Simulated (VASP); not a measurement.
Here is a VASP 6.6.1 calculation.

File INCAR:

```
  PREC = Accurate
  ENCUT = 500
  EDIFF = 1E-8
  ISMEAR = -1
  SIGMA = 0.15
  LREAL = F
  LASPH = T
  NELM = 120
  ALGO = Normal
  ISIF = 2
  LWAVE = F
  LCHARG = F
  GGA = PE
  IBRION = 8
  NSW = 1
  GGA_COMPAT = F
```

KPOINTS

```
regular mesh
0
Gamma
  18 18 10
```

Contents of POSCAR:

```
Ru
1.0
    2.7222232901      0.0000000000      0.0000000000
   -1.3611116451      2.3575145240      0.0000000000
    0.0000000000      0.0000000000      4.2973136336
Ru
2
Direct
    0.3333333333      0.6666666667      0.2500000000
    0.6666666667      0.3333333333      0.7500000000
```

Potentials or basis: VASP PAW PBE potentials, release 64 (Ru_pv).

Run with:

```bash
$ cat potpaw_PBE.64/Ru_pv/POTCAR > POTCAR
$ mpirun -np 1 vasp_std > vasp.out
```

Question: Predict the highest phonon frequency at Γ.

Answer: 248 cm⁻¹.

Phonon frequencies in cm⁻¹ (negative: imaginary):
| q point | frequencies |
| --- | --- |
| (0.000, 0.000, 0.000) | 0 0 0 190 190 248 |

Time and hardware: the PBE phonon run behind this took 9.2 min of wall time on one MPI rank of Intel Xeon 6975P-C (Granite Rapids). The host was shared with other jobs, which can slow a run.

Checking the settings:

There is a warning in the output of the VASP run above:

```
Your highest band is occupied at some k-points! Unless you are
performing a calculation for an insulator or semiconductor, without
unoccupied bands, you have included TOO FEW BANDS!! Please increase
the parameter NBANDS in file INCAR to ensure that the highest band
is unoccupied at all k-points. It is always recommended to include
a few unoccupied bands to accelerate the convergence of
molecular-dynamics runs (even for insulators or semiconductors),
since the presence of unoccupied bands improves wavefunction
prediction and helps to suppress 'band-crossings'.
```

With 18 bands the highest one wasn't always empty. A run without an empty band can't tell whether further states should be occupied, and if they should, its results are off.

So the calculation was run again with this line in the INCAR, and nothing else changed:

```
NBANDS = 26
```

The warning no longer appears.

|  | first run | second run |
| --- | --- | --- |
| highest mode of the calculated cell (cm⁻¹) | 248 | 248 |

Here the values hardly move, which could only be known by checking.

Both runs used VASP 6.6.1, the later one in a build with local bug fixes. The second took 10 min on one core of an Intel Xeon Platinum 8259CL, on a shared host.
